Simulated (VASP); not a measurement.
Wanted: the native input for a VASP 6.6.1 run.

- Task: relaxation of the atoms
- Functional: LDA
- Potentials or basis: VASP PAW LDA potentials, release 64 (Ba_sv, Cu)
- Cutoff: 520 eV
- k mesh: 1 × 1 × 1
- Occupations: fermi-dirac, width 0.15 eV
- Spin: no spin polarisation
- Dipole correction: no
- Further INCAR settings: LREAL = Auto; ALGO = Normal; EDIFF = 1e-06; IBRION = 2; EDIFFG = -0.08; NSW = 45

The structure of Ba16Cu (a cell with a defect) lies in POSCAR:

```
Ba16Cu
1.0
   10.0400000000      0.0000000000      0.0000000000
    0.0000000000     10.0400000000      0.0000000000
    0.0000000000      0.0000000000     10.0400000000
Ba Cu
16 1
Direct
    0.0000000000      0.0000000000      0.0000000000
    0.5000000000      0.0000000000      0.0000000000
    0.0000000000      0.5000000000      0.0000000000
    0.0000000000      0.0000000000      0.5000000000
    0.2500000000      0.2500000000      0.2500000000
    0.5000000000      0.5000000000      0.0000000000
    0.5000000000      0.0000000000      0.5000000000
    0.7500000000      0.2500000000      0.2500000000
    0.0000000000      0.5000000000      0.5000000000
    0.2500000000      0.7500000000      0.2500000000
    0.2500000000      0.2500000000      0.7500000000
    0.5000000000      0.5000000000      0.5000000000
    0.7500000000      0.7500000000      0.2500000000
    0.7500000000      0.2500000000      0.7500000000
    0.2500000000      0.7500000000      0.7500000000
    0.7500000000      0.7500000000      0.7500000000
    0.2496539000      0.1237175000     -0.0051173000
```

These files were run (other wordings do the same):

INCAR

```
SYSTEM = Ba16Cu
PREC = Accurate
ENCUT = 520
EDIFF = 1E-6
ISMEAR = -1
SIGMA = 0.15
LREAL = Auto
LASPH = .TRUE.
NELM = 60
ALGO = Normal
ISIF = 2
LWAVE = .FALSE.
LCHARG = .FALSE.
IBRION = 2
NSW = 45
EDIFFG = -0.08
```

KPOINTS

```
regular mesh
0
G
  1 1 1
  0 0 0
```

Potentials or basis: VASP PAW LDA potentials, release 64 (Ba_sv, Cu).

Run with:

```sh
$ cat potpaw_LDA.64/Ba_sv/POTCAR potpaw_LDA.64/Cu/POTCAR > POTCAR
$ mpirun -np 1 vasp_gam > vasp.out
```

It gave:

```
Energy gained by relaxing    : 12.8 meV/atom
Ionic steps                  : 7
Pressure after relaxing      : -2.0 GPa
Largest force after relaxing : 0.068 eV/Å
```

Caveat: the k points lie up to 0.63 Å⁻¹ apart; the relaxation stopped at a loose force limit of 0.08 eV/Å, so its end isn't a converged minimum.

Wall time 8.7 min on 1 thread of AMD EPYC 7R43 64-Core Processor (Zen 3) (shared host), peak memory 0.69 GiB.

Checking the settings:

The output of the VASP run above holds a warning:

```
Your highest band is occupied at some k-points! Unless you are
performing a calculation for an insulator or semiconductor, without
unoccupied bands, you have included TOO FEW BANDS!! Please increase
the parameter NBANDS in file INCAR to ensure that the highest band
is unoccupied at all k-points. It is always recommended to include
a few unoccupied bands to accelerate the convergence of
molecular-dynamics runs (even for insulators or semiconductors),
since the presence of unoccupied bands improves wavefunction
prediction and helps to suppress 'band-crossings'.
```

With 102 bands the highest one wasn't always empty. A run without an empty band can't tell whether further states should be occupied, and if they should, its results are off.

So the calculation was run again with this line in the INCAR, all else as before:

```
NBANDS = 143
```

The warning no longer appears.

|  | first run | second run |
| --- | --- | --- |
| pressure (GPa) | -2.01 | -2.00 |

Here the values hardly move, which could only be known by checking.

Both runs used VASP 6.6.1, the later one in a build with local bug fixes. The second took 10 min on one core of an Intel Xeon 6975P-C, on a shared host.
